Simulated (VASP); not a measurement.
# TePbS in VASP: a series of runs, part 2 of 2

VASP 6.6.1. Earlier steps stand in the parts before.

### 3 Single point, PBE

This run uses another cell than the first one, of 128.60 Å³/atom, 1.035 times its volume.

Input file INCAR:

```
SYSTEM = TePbS
PREC = Accurate ; ENCUT = 520
EDIFF = 1E-6 ; ISMEAR = -1
SIGMA = 0.02 ; LREAL = .False.
LASPH = .True. ; NELM = 60
ALGO = Normal ; ISIF = 2
LWAVE = .False. ; LCHARG = .True.
LDIPOL = .True. ; IDIPOL = 3
DIPOL = 0.5 0.5 0.276 ; GGA = PE
LELF = .True. ; LVHAR = .True.
LVACPOTAV = .True. ; NBANDS = 20
```

Input file KPOINTS:

```
regular mesh
0
Gamma
  12 12 1
  0 0 0
```

Input file POSCAR:

```
TePbS
1.0
    3.6979795254      0.0000000000      0.0000000000
   -1.8489897627      3.2025442117      0.0000000000
    0.0000000000      0.0000000000     32.5763805897
Pb S Te
1 1 1
Direct
    0.3333333333      0.6666666667      0.2903429328
    0.6666666667      0.3333333333      0.3382956326
    0.6666666667      0.3333333333      0.2001827926
```

Potentials or basis: VASP PAW PBE potentials, release 64 (Pb_d, S, Te).

On the command line:

```bash
> cat potpaw_PBE.64/Pb_d/POTCAR potpaw_PBE.64/S/POTCAR potpaw_PBE.64/Te/POTCAR > POTCAR
> mpirun -np 1 vasp_std > vasp.out
```

OUTCAR:

```text
SYSTEM = TePbS
   PREC = Accurate
   ENCUT = 520
   EDIFF = 1E-6
   ISMEAR = -1
   LREAL = .False.
   LASPH = .True.
   NELM = 60
   ISIF = 2
   GGA = PE

 ion  position               nearest neighbor table
   1  0.333  0.667  0.290-   2 2.65   2 2.65   2 2.65   3 3.63   3 3.63   3 3.63
   2  0.667  0.333  0.338-   1 2.65   1 2.65   1 2.65
   3  0.667  0.333  0.200-   1 3.63   1 3.63   1 3.63

  LATTYP: Found a hexagonal cell.
 ALAT       =     3.6979795254
 C/A-ratio  =     8.8092376840

  Lattice vectors:

 A1 = (   3.6979795254,   0.0000000000,   0.0000000000)
[... 627 lines left out ...]
  --------------------------------------------------------------------------------------
  -------------------------------------------------------------------------------------
  Total        0.4061202      0.4061202      0.3238556      0.0000000      0.0000000      0.0000000
  in kB        1.6865635      1.6865635      1.3449296      0.0000000      0.0000000      0.0000000
  external PRESSURE =       1.5726856 kB  Pullay stress =       0.0000000 kB

 VOLUME and BASIS-vectors are now :
 -----------------------------------------------------------------------------
  energy-cutoff  :      520.00
  volume of cell :      385.80
      direct lattice vectors                 reciprocal lattice vectors
     3.697979525  0.000000000  0.000000000     0.270417939  0.156125870  0.000000000
    -1.848989763  3.202544212  0.000000000     0.000000000  0.312251739  0.000000000
     0.000000000  0.000000000 32.576380590     0.000000000  0.000000000  0.030697087

 POSITION                                       TOTAL-FORCE (eV/Angst)
 -----------------------------------------------------------------------------------
     -0.00000      2.13503      9.45832         0.000000      0.000000     -0.257464
      1.84899      1.06751     11.02045        -0.000000      0.000000      0.245271
      1.84899      1.06751      6.52123        -0.000000      0.000000      0.012193
 -----------------------------------------------------------------------------------
    total drift:                               -0.000000      0.000000     -0.000460

  FREE ENERGIE OF THE ION-ELECTRON SYSTEM (eV)
  ---------------------------------------------------
  free  energy   TOTEN  =       -10.4510851762 eV

  energy  without entropy=      -10.4427017655  energy(sigma->0) =      -10.44689347

 vacuum level on the upper side and lower side of the slab         2.727         2.173
```

OSZICAR:

```text
N       E                     dE             d eps       ncg     rms          rms(c)
DAV:   1     0.205655876638E+03    0.20566E+03   -0.93413E+03   864   0.928E+02
DAV:   2     0.131927522692E+02   -0.19246E+03   -0.18696E+03  1016   0.238E+02
DAV:   3    -0.102445398661E+02   -0.23437E+02   -0.23321E+02  1012   0.936E+01
DAV:   4    -0.110739865811E+02   -0.82945E+00   -0.82509E+00  1040   0.244E+01
[... 17 lines left out ...]
DAV:  22    -0.104510725029E+02   -0.60398E-05   -0.74302E-07   800   0.396E-03    0.157E-02
DAV:  23    -0.104510793452E+02   -0.68422E-05   -0.16303E-06   820   0.527E-03    0.881E-03
DAV:  24    -0.104510823904E+02   -0.30452E-05   -0.12646E-06   820   0.524E-03    0.189E-03
DAV:  25    -0.104510846570E+02   -0.22666E-05   -0.49271E-07   736   0.317E-03    0.287E-03
DAV:  26    -0.104510851762E+02   -0.51919E-06   -0.62299E-08   748   0.195E-03
   1 F= -.10451085E+02 E0= -.10446893E+02  d E =-.838341E-02
```

stdout:

```text
POSCAR found type information on POSCAR PbS Te
 POSCAR found :  3 types and       3 ions
 scaLAPACK will be used
 LDA part: xc-table for (Slater+PW92), standard interpolation
 POSCAR, INCAR and KPOINTS ok, starting setup
 FFT: planning ... GRIDC
 FFT: planning ... GRID_SOFT
 FFT: planning ... GRID
 WAVECAR not read
 entering main loop
```

It took 2.7 min on 1 thread of Intel Xeon 6975P-C (Granite Rapids), shared host; peak memory 0.56 GiB.

Results:

```
Free energy                     : -10.4511 eV
Largest force                   : 0.257 eV/Å
Band gap on the k mesh          : zero (band 13 reaches -1.61 eV, above the bottom of band 14 at -3.85 eV)
Work function of the upper face : 6.13 eV
Work function of the lower face : 5.58 eV
```

Forces in eV/Å, atoms in the order of the input:
```
Pb   0.000  0.000 -0.257
S    0.000  0.000  0.245
Te   0.000  0.000  0.012
```

Caveat: spin-orbit coupling is left out, which moves the levels of the heavy elements.

### 4 Relaxation of cell and atoms, PBE

This run uses another cell than the first one, of 67.56 Å³/atom, 0.544 times its volume.

Input file INCAR:

```
SYSTEM = TePbS
ALGO     = Normal         ! electronic algorithm
DIPOL    = 0.5 0.5 0.500
EDIFF    = 1E-6           ! SCF threshold, eV
EDIFFG   = -0.005         ! ionic threshold
ENCUT    = 600            ! plane-wave cutoff, eV
GGA      = PE             ! functional
IBRION   = 2              ! ionic algorithm
IDIPOL   = 3            
ISIF     = 3              ! what is computed and relaxed
ISMEAR   = -1             ! smearing method
LASPH    = .TRUE.         ! aspherical terms in the spheres
LCHARG   = .FALSE.        ! write CHGCAR
LDIPOL   = .TRUE.       
LREAL    = .FALSE.        ! projectors in reciprocal space
LWAVE    = .FALSE.        ! write WAVECAR
NELM     = 60             ! most SCF steps
NSW      = 80             ! ionic steps
PREC     = Accurate       ! precision mode
SIGMA    = 0.02           ! smearing width, eV
```

Input file KPOINTS:

```
k-points
0
G
  12 12 1
  0 0 0
```

Input file POSCAR:

```
TePbS
1.0
    3.6057052600      0.0000000000      0.0000000000
   -1.8028526300      3.1226323537      0.0000000000
    0.0000000000      0.0000000000     18.0000000000
Pb S Te
1 1 1
Direct
    0.3333333333      0.6666666667      0.5000000000
    0.6666666667      0.3333333333      0.5977925311
    0.6666666667      0.3333333333      0.4022074689
```

Potentials or basis: VASP PAW PBE potentials, release 64 (Pb_d, S, Te).

On the command line:

```bash
> cat potpaw_PBE.64/Pb_d/POTCAR potpaw_PBE.64/S/POTCAR potpaw_PBE.64/Te/POTCAR > POTCAR
> mpirun -np 1 vasp_std > vasp.out
```

OUTCAR:

```text
SYSTEM = TePbS
   EDIFF = 1E-6
   EDIFFG = -0.005
   ENCUT = 600
   GGA = PE
   IBRION = 2
   ISIF = 3
   ISMEAR = -1
   LASPH = .TRUE.
   LREAL = .FALSE.
   NELM = 60
   NSW = 80
   PREC = Accurate

 ion  position               nearest neighbor table
   1  0.333  0.667  0.500-   2 2.73   3 2.73   2 2.73   3 2.73   2 2.73   3 2.73
   2  0.667  0.333  0.598-   1 2.73   1 2.73   1 2.73
   3  0.667  0.333  0.402-   1 2.73   1 2.73   1 2.73

  LATTYP: Found a hexagonal cell.
 ALAT       =     3.6057052600
 C/A-ratio  =     4.9920885658

  Lattice vectors:

 A1 = (   3.6057052600,   0.0000000000,   0.0000000000)
 A2 = (  -1.8028526300,   3.1226323537,   0.0000000000)
 A3 = (   0.0000000000,   0.0000000000,  18.0000000000)

Analysis of symmetry for initial positions (statically):
=====================================================================
 Subroutine PRICEL returns:
 Original cell was already a primitive cell.

 Routine SETGRP: Setting up the symmetry group for a
 hexagonal supercell.

 Subroutine GETGRP returns: Found  6 space group operations
 (whereof  6 operations were pure point group operations)
[... 275 lines left out ...]

 number of electron      26.0000004 magnetization

------------------------ aborting loop because EDIFF is reached ----------------------------------------
[... 69 lines left out ...]
--------------------------------------- Ionic step       20  -------------------------------------------

 number of electron      26.0000005 magnetization

 dipolmoment           0.000000     -0.000000      0.041354 electrons x Angstroem

 Free energy of the ion-electron system (eV)
  ---------------------------------------------------
  ext. energy  EPLUGINS =         0.00000000
  ---------------------------------------------------
  free energy    TOTEN  =       -10.45486435 eV

  energy without entropy =      -10.44689620  energy(sigma->0) =      -10.45088027

 E-fermi :  -2.1053     XC(G=0):  -3.8089

 val. band max:       -2.1121041438   @ k =   0.4167   0.0833   0.0000
 cond. band min:      -2.0849945944   @ k =   0.2500   0.1667   0.0000
 fundamental gap:      0.0271095494
 Fermi energy:        -2.1053322712

 k-point     1 :       0.0000    0.0000    0.0000
  band No.  band energies     occupation
      1     -18.5003      2.00000
      2     -18.5003      2.00000
      3     -18.4193      2.00000
      4     -18.3471      2.00000
      5     -18.3471      2.00000
      6     -15.2583      2.00000
[... 359 lines left out ...]
      6     -13.4001      2.00000
[... 9 lines left out ...]
     16       2.2979      0.00000
     17       2.8036      0.00000

------------------------ aborting loop because EDIFF is reached ----------------------------------------

 vacuum level on the upper side and lower side of the slab       (xc-potential included)         0.191        -0.406

  FORCE on cell =-STRESS in cart. coord.  units (eV):
  Direction    XX          YY          ZZ          XY          YZ          ZX
  --------------------------------------------------------------------------------------
  -------------------------------------------------------------------------------------
  Total       -0.0103612     -0.0103612     -0.0142315      0.0000000      0.0000000      0.0000000
  in kB       -0.0655083     -0.0655083     -0.0899787      0.0000000      0.0000000      0.0000000
  external PRESSURE =      -0.0736651 kB  Pullay stress =       0.0000000 kB
[... 18 lines left out ...]
  FREE ENERGIE OF THE ION-ELECTRON SYSTEM (eV)
  ---------------------------------------------------
  free  energy   TOTEN  =       -10.4548643500 eV

  energy  without entropy=      -10.4468961971  energy(sigma->0) =      -10.45088027

 reached required accuracy - stopping structural energy minimisation

 vacuum level on the upper side and lower side of the slab         3.921         3.306
```

CONTCAR:

```text
TePbS
   1.00000000000000
     3.7320775527352610    0.0000000000000000   -0.0000000000000000
    -1.8660387763676305    3.2320739695417533    0.0000000000000000
     0.0000000000000000   -0.0000000000000003   21.0082913855873059
  Pb              S               Te
     1     1     1
Direct
     0.3333333332999970    0.6666666667000030    0.5195816690984424
     0.6666666667000030    0.3333333332999970    0.5948561779017996
     0.6666666667000030    0.3333333332999970    0.3855621529997584

  0.00000000E+00  0.00000000E+00  0.00000000E+00
  0.00000000E+00  0.00000000E+00  0.00000000E+00
  0.00000000E+00  0.00000000E+00  0.00000000E+00
```

Wall time 14 min (1 thread of Intel Xeon 6975P-C (Granite Rapids), shared host); peak memory 0.44 GiB.

Results:

| Quantity | Value |
| --- | --- |
| Free energy | -10.4549 eV |
| Relaxed cell | a = 3.732 Å, b = 3.732 Å, c = 21.008 Å, α = 90.00°, β = 90.00°, γ = 120.00° |
| Space group after relaxing (to 0.05 Å) | P3m1 (No. 156) |
| Energy gained by relaxing | 615.3 meV/atom |
| Ionic steps | 20 |
| Largest force after relaxing | 0.004 eV/Å |
| Band gap on the k mesh | zero (band 13 reaches -0.44 eV, above the bottom of band 14 at -2.58 eV) |

Forces in eV/Å, atoms in the order of the input:
```
Pb   0.000  0.000 -0.004
S    0.000  0.000  0.004
Te   0.000  0.000  0.000
```

The path:
```tsv
step	energy change (eV)	largest force (eV/Å)	pressure (GPa)	volume (Å³)
1	0.0000	4.8252	6.89	202.67
2	-1.2677	1.3967	-1.91	300.42
3	-1.5001	1.5255	-0.72	259.89
4	-1.6848	0.8905	-0.18	251.09
5	-1.7384	0.6176	0.51	244.22
6	-1.8203	0.4889	0.33	248.39
7	-1.8302	0.4971	0.32	250.18
8	-1.8312	0.5057	0.33	250.88
9	-1.8362	0.2981	-0.38	258.26
10	-1.8440	0.0412	-0.09	254.96
11	-1.8455	0.0135	-0.03	253.45
12	-1.8457	0.0208	0.00	252.47
13	-1.8457	0.0232	0.01	252.38
14	-1.8458	0.0150	0.01	252.58
15	-1.8458	0.0157	0.00	253.18
16	-1.8458	0.0110	-0.01	253.28
17	-1.8459	0.0043	-0.02	253.61
18	-1.8459	0.0116	0.00	253.22
19	-1.8459	0.0051	0.00	253.39
20	-1.8459	0.0041	-0.01	253.41
```

Final structure:
```xyz
3
Lattice="3.7321 0.0000 0.0000 -1.8660 3.2321 0.0000 0.0000 0.0000 21.0083" Properties=species:S:1:pos:R:3 pbc="T T T"
Pb    0.0000    2.1547   10.9155
S     1.8660    1.0774   12.4969
Te    1.8660    1.0774    8.1000
```

Caveat: the volume moved by over 15 % at a fixed basis, so the end points are rough; spin-orbit coupling is left out, which moves the levels of the heavy elements.

### 5 Single point, r2SCAN

This run uses another cell than the first one, of 128.60 Å³/atom, 1.035 times its volume.

Input file POSCAR:

```
TePbS
1.0
    3.6979795254      0.0000000000      0.0000000000
   -1.8489897627      3.2025442117      0.0000000000
    0.0000000000      0.0000000000     32.5763805897
Pb S Te
1 1 1
Direct
    0.3333333333      0.6666666667      0.2903429328
    0.6666666667      0.3333333333      0.3382956326
    0.6666666667      0.3333333333      0.2001827926
```

Input file INCAR.step1:

```
ALGO = Normal
DIPOL = 0.5 0.5 0.276
EDIFF = 1E-4
ENCUT = 520
GGA = PE
IDIPOL = 3
ISMEAR = -1
LASPH = T
LCHARG = F
LDIPOL = T
LREAL = F
LWAVE = T
NBANDS = 20
NELM = 80
PREC = Accurate
SIGMA = 0.02
```

Input file INCAR.step2:

```
ALGO = Normal
DIPOL = 0.5 0.5 0.276
EDIFF = 1E-6
ENCUT = 520
IDIPOL = 3
ISIF = 2
ISMEAR = -1
ISTART = 1
LASPH = T
LCHARG = F
LDIPOL = T
LMIXTAU = T
LREAL = F
LWAVE = F
METAGGA = R2SCAN
NBANDS = 20
NELM = 80
PREC = Accurate
SIGMA = 0.02
```

Input file KPOINTS:

```
k-points
0
Gamma
  12 12 1
```

On the command line:

```bash
> cat potpaw_PBE.64/Pb_d/POTCAR potpaw_PBE.64/S/POTCAR potpaw_PBE.64/Te/POTCAR > POTCAR
> cp INCAR.step1 INCAR
> mpirun -np 1 vasp_std > vasp.out
> cp INCAR.step2 INCAR
> mpirun -np 1 vasp_std > vasp.out
```

It took 11 min on 1 thread of Intel Xeon 6975P-C (Granite Rapids), shared host; peak memory 0.58 GiB.

It converged, with:

| Property | Result |
| --- | --- |
| Free energy | -89.4116 eV |
| Largest force | 0.009 eV/Å |
| Band gap on the k mesh | zero (band 13 reaches -1.72 eV, above the bottom of band 14 at -4.12 eV) |

Forces on the atoms (eV/Å):
```
Pb   0.000  0.000 -0.009
S    0.000  0.000  0.008
Te   0.000  0.000  0.000
```

Levels at points of the mesh, in eV from the Fermi level:
| k point | band 10 | band 11 | band 12 | band 13 | band 14 | band 15 | band 16 | band 17 |
| --- | --- | --- | --- | --- | --- | --- | --- | --- |
| (0.00, 0.00, 0.00) | -0.64 | -0.64 | -0.13 | 1.89 | 1.89 | 3.81 | 5.74 | 5.91 |
| (0.50, 0.00, 0.00) | -3.47 | -1.75 | -1.43 | -0.61 | 0.42 | 2.47 | 4.47 | 5.41 |

Caveat: the PAW data sets were made with another functional, which shifts forces and pressure a little; spin-orbit coupling is left out, which moves the levels of the heavy elements.

### 6 The runs side by side

```tsv
task	level	cell	cutoff (eV)	gap on the mesh (eV)	largest force (eV/Å)
single point	PBE	a = 3.736, b = 3.736, c = 30.841 Å, angles 90.0, 90.0, 120.0°, 3 atoms	520	none	0.01
single point	PBE	a = 3.698, b = 3.698, c = 32.576 Å, angles 90.0, 90.0, 120.0°, 3 atoms	520	none	0.26
relaxation of cell and atoms	PBE	relaxed from a = 3.606, b = 3.606, c = 18.000 Å, angles 90.0, 90.0, 120.0°, 3 atoms	600	none	-
single point	r2SCAN	a = 3.698, b = 3.698, c = 32.576 Å, angles 90.0, 90.0, 120.0°, 3 atoms	520	none	0.01
```

Alike in all rows: potentials or basis VASP PAW PBE potentials, release 64 (Pb_d, S, Te); no spin polarisation; k mesh 12 × 12 × 1; smearing fermi-dirac 0.02 eV.

Caveats: spin-orbit coupling is left out, which moves the levels of the heavy elements; the volume moved by over 15 % at a fixed basis, so the end points are rough (some runs); the PAW data sets were made with another functional, which shifts forces and pressure a little (some runs).

Absolute energies hang on the potentials; compare differences alone.

The «fundamental gap» in VASP's log is the distance between the sampled levels on either side of the Fermi energy, which even a metal has on a finite mesh.

Refining the calculation:

A setting needs another look in one of the VASP runs behind these results (TePbS, PBE, 12×12×1 mesh). ISIF = 3 relaxes the whole cell, including the vector across the vacuum. That length has no physical value to relax to, so the relaxed volume means nothing, and if the vacuum shrinks the periodic images begin to interact. Only the in-plane vectors should relax.

So the calculation was run again with this line in the INCAR, all else as before:

```
LATTICE_CONSTRAINTS = .TRUE. .TRUE. .FALSE.
```

|  | first run | second run |
| --- | --- | --- |
| length of the vector across the vacuum (Å) | 21.008 | 18.000 |
| relaxed length of the first cell vector (Å) | 3.732 | 3.730 |
| relaxed length of the second cell vector (Å) | 3.732 | 3.730 |

The first run's third vector and volume are artefacts of the relaxation. The in-plane vectors differ by up to 0.002 Å between the runs.

Both runs used VASP 6.6.1, the later one in a build with local bug fixes that don't change this comparison. The second took 18 min on one core of an Intel Xeon 6975P-C, on a shared host.
